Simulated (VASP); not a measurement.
# A VASP study of NdSm (BEEF-vdW): structure first, properties next

Aim: relax NdSm, then compute properties on the relaxed cell. The steps: rough relaxation of the start cell, full relaxation (BEEF-vdW), second relaxation and density, ELF and potential (BEEF-vdW). The cell is invented: it takes the structure of a Materials Project entry for TbNd (space group 187 there), with some of its atoms replaced by other elements, volume scaled by an estimate. It may not be a known or stable phase.

Calculated with VASP 6.6.1; BEEF-vdW, spin-polarised from a ferromagnetic start; plane waves and PAW (Sm, Nd); invented cell.

The structure was built from a prototype and need not be the compound's stable phase.

### Step 1. The starting structure

Before any relaxation, the start is as follows. The structure is hexagonal, space group P-6m2 (No. 187). The conventional cell has a = 3.725 Å, b = 3.725 Å, c = 5.908 Å, α = 90.00°, β = 90.00°, γ = 120.00°. Nearest to Sm lie 6 Nd at 3.65 Å and 6 Sm at 3.72 Å. Nd has 6 Sm at 3.65 Å and 6 Nd at 3.72 Å nearest. It derives from TbNd. It takes the structure of a Materials Project entry for TbNd (space group 187 there), with some of its atoms replaced by other elements, volume scaled by an estimate. Farther neighbours are not listed.

As a file:

```cif
data_structure
_symmetry_space_group_name_H-M 'P 1'
_symmetry_Int_Tables_number 1
_cell_length_a 3.7247
_cell_length_b 3.7247
_cell_length_c 5.9082
_cell_angle_alpha 90.000
_cell_angle_beta 90.000
_cell_angle_gamma 120.000
_cell_volume 70.99
loop_
_atom_site_label
_atom_site_type_symbol
_atom_site_fract_x
_atom_site_fract_y
_atom_site_fract_z
_atom_site_occupancy
Sm1 Sm 0.00000 0.00000 0.00000 1
Nd2 Nd 0.33333 0.66667 0.50000 1
```

### Step 2. Rough relaxation of the start cell

The start is only an estimate, so a cheap relaxation brings it near a minimum before any careful run. BEEF-vdW is fitted to surface and molecular data. LUSE_VDW switches on a nonlocal correlation term for dispersion.

INCAR reads:

```
SYSTEM = NdSm
PREC = Normal
ENCUT = 450
EDIFF = 1E-05
NELM = 60
ISMEAR = -1
SIGMA = 0.05
LREAL = .FALSE.
ALGO = Fast
GGA = BF
LUSE_VDW = .TRUE.
ZAB_VDW = -1.8867
LASPH = .TRUE.
NBANDS = 22
ISPIN = 2
MAGMOM = 5 3
LMAXMIX = 6
LORBIT = 11
LWAVE = .FALSE.
LCHARG = .FALSE.
IBRION = 2
NSW = 40
ISIF = 3
EDIFFG = -0.04
```

POSCAR reads:

```
NdSm
1.0
    3.7246910000      0.0000000000      0.0000000000
   -1.8623460000      3.2256770000      0.0000000000
    0.0000000000      0.0000000000      5.9082480000
Sm Nd
1 1
Direct
    0.0000000000      0.0000000000      0.0000000000
    0.3333333300      0.6666666700      0.5000000000
```

KPOINTS reads:

```
Automatic mesh
0
Gamma
5 5 3
0 0 0
```

The projector-augmented-wave data sets are Sm and Nd (PBE family, release 64).

Started as:

```sh
$ mpirun -np 1 vasp_std
```

What it wrote:

```text
[banner, memory and clock lines left out]
running    1 mpi-ranks, on    1 nodes
[...]
**************************************************************************
     Initializing libbeef V0.1.3 with the BEEF-vdW functional.
     **************************************************************************

|                                                                             |
|               ----> ADVICE to this user running VASP <----                  |
|                                                                             |
|     You have switched on vdW-DFT.                                           |
|     This routine was written and supplied by Jiri Klimes. We recommend      |
|     that you carefully read and cite the following publications:            |
|       J. Klimes, D.R. Bowler, A. Michelides                                 |
|          J. Phys.: Cond Matt. 22 022201 (2010)                              |
|       J. Klimes, D.R. Bowler, A. Michelides                                 |
|          Phys. Rev. B. 83, 195131 (2011)                                    |
|     and references therein.                                                 |
|                                                                             |

|                                                                             |
|               ----> ADVICE to this user running VASP <----                  |
|                                                                             |
|     You enforced a specific xc type in the INCAR file but a different       |
|     [... a line on the potential file left out ...]
|     I HOPE YOU KNOW WHAT YOU ARE DOING!                                     |
|                                                                             |

 LDA part: xc-table for (Slater+PW92), standard interpolation
 POSCAR, INCAR and KPOINTS ok, starting setup
[...]
entering main loop
       N       E                     dE             d eps       ncg     rms          rms(c)
DAV:   1     0.270539665606E+03    0.27054E+03   -0.99436E+03  1024   0.443E+03
DAV:   2     0.504475409308E+02   -0.22009E+03   -0.21047E+03  1246   0.413E+02
DAV:   3     0.330432263741E+00   -0.50117E+02   -0.48731E+02  1562   0.258E+02
DAV:   4    -0.597149488569E+01   -0.63019E+01   -0.62251E+01  1682   0.728E+01
[...]
RMM:  58    -0.939632421344E+01   -0.30576E-02   -0.32446E-02  1110   0.958E-01    0.108E+00
RMM:  59    -0.939774218701E+01   -0.14180E-02   -0.16123E-02  1126   0.968E-01    0.109E+00
RMM:  60    -0.940066476256E+01   -0.29226E-02   -0.31390E-02  1117   0.948E-01
|                                                                             |
|           W    W    AA    RRRRR   N    N  II  N    N   GGGG   !!!           |
|           W    W   A  A   R    R  NN   N  II  NN   N  G    G  !!!           |
|           W    W  A    A  R    R  N N  N  II  N N  N  G       !!!           |
|           W WW W  AAAAAA  RRRRR   N  N N  II  N  N N  G  GGG   !            |
|           WW  WW  A    A  R   R   N   NN  II  N   NN  G    G                |
|           W    W  A    A  R    R  N    N  II  N    N   GGGG   !!!           |
|                                                                             |
|     The electronic self-consistency was not achieved in the given           |
|     number of steps (NELM). The forces and other quantities evaluated       |
|     might not be reliable so examine the results carefully. If you find     |
|     spurious results, we suggest increasing NELM, if you were close to      |
|     convergence or switching to a different ALGO or adjusting the           |
|     density mixing parameters otherwise.                                    |
|                                                                             |

|                                                                             |
|           W    W    AA    RRRRR   N    N  II  N    N   GGGG   !!!           |
|           W    W   A  A   R    R  NN   N  II  NN   N  G    G  !!!           |
|           W    W  A    A  R    R  N N  N  II  N N  N  G       !!!           |
|           W WW W  AAAAAA  RRRRR   N  N N  II  N  N N  G  GGG   !            |
|           WW  WW  A    A  R   R   N   NN  II  N   NN  G    G                |
|           W    W  A    A  R    R  N    N  II  N    N   GGGG   !!!           |
|                                                                             |
|     Your highest band is occupied at some k-points! Unless you are          |
|     performing a calculation for an insulator or semiconductor, without     |
|     unoccupied bands, you have included TOO FEW BANDS!! Please increase     |
|     the parameter NBANDS in file INCAR to ensure that the highest band      |
|     is unoccupied at all k-points. It is always recommended to include      |
|     a few unoccupied bands to accelerate the convergence of                 |
|     molecular-dynamics runs (even for insulators or semiconductors),        |
|     since the presence of unoccupied bands improves wavefunction            |
|     prediction and helps to suppress 'band-crossings'.                      |
|                                                                             |

   1 F= -.94006648E+01 E0= -.93486698E+01  d E =-.940066E+01  mag=    10.3003
[...]
|     The electronic self-consistency was not achieved in the given           |
[...]
|     Your highest band is occupied at some k-points! Unless you are          |
[... from here on, the cycles between the ionic steps are left out ...]
   2 F= -.47513105E+01 E0= -.47073534E+01  d E =0.464935E+01  mag=     7.8531
[...]
|     The electronic self-consistency was not achieved in the given           |
   3 F= 0.15118919E+03 E0= 0.15119304E+03  d E =0.160590E+03  mag=    -4.2185
   4 F= 0.11563983E+03 E0= 0.11565581E+03  d E =0.125040E+03  mag=    -0.2479
   5 F= -.34159618E+02 E0= -.34158704E+02  d E =-.247590E+02  mag=    -2.3779
   6 F= 0.96775642E+02 E0= 0.96781292E+02  d E =0.106176E+03  mag=    -7.1641
[...]
hard stop encountered!  aborting job ...
[...]
soft stop encountered!  aborting job ...
   7 F= 0.13845817E+03 E0= 0.13845838E+03  d E =-.415071E-03  mag=    -1.1498
 deleting file STOPCAR
```

The job ended after 17 min (1 MPI rank of Intel Xeon 6975P-C (Granite Rapids), shared host; peak memory 0.34 GiB).

The logs omit lines about the potential files and the build; timing stands in the text.

The run was stopped at its time limit, by a STOPCAR file.

By then 6 ionic steps had been finished.

The next step goes on from the cell that it reached.

(Part 1 of 3 ends here.)

[Lines on the potential files, build, host, timing and source positions are cut from VASP's logs without a mark.]

[Logs are printed without paths, hosts, clocks, repeated set-up lines and the standing remarks that a program may print on its own settings, such as how far it seeks lower states.]

[Hosts, paths, dates, database ids (printed as entryN), source tags and the programs' standing remarks are cut or masked in the printed files.]

[In band tables of VASP the shares of atoms and orbitals are scaled to a sum of 1 inside the atoms' spheres.]
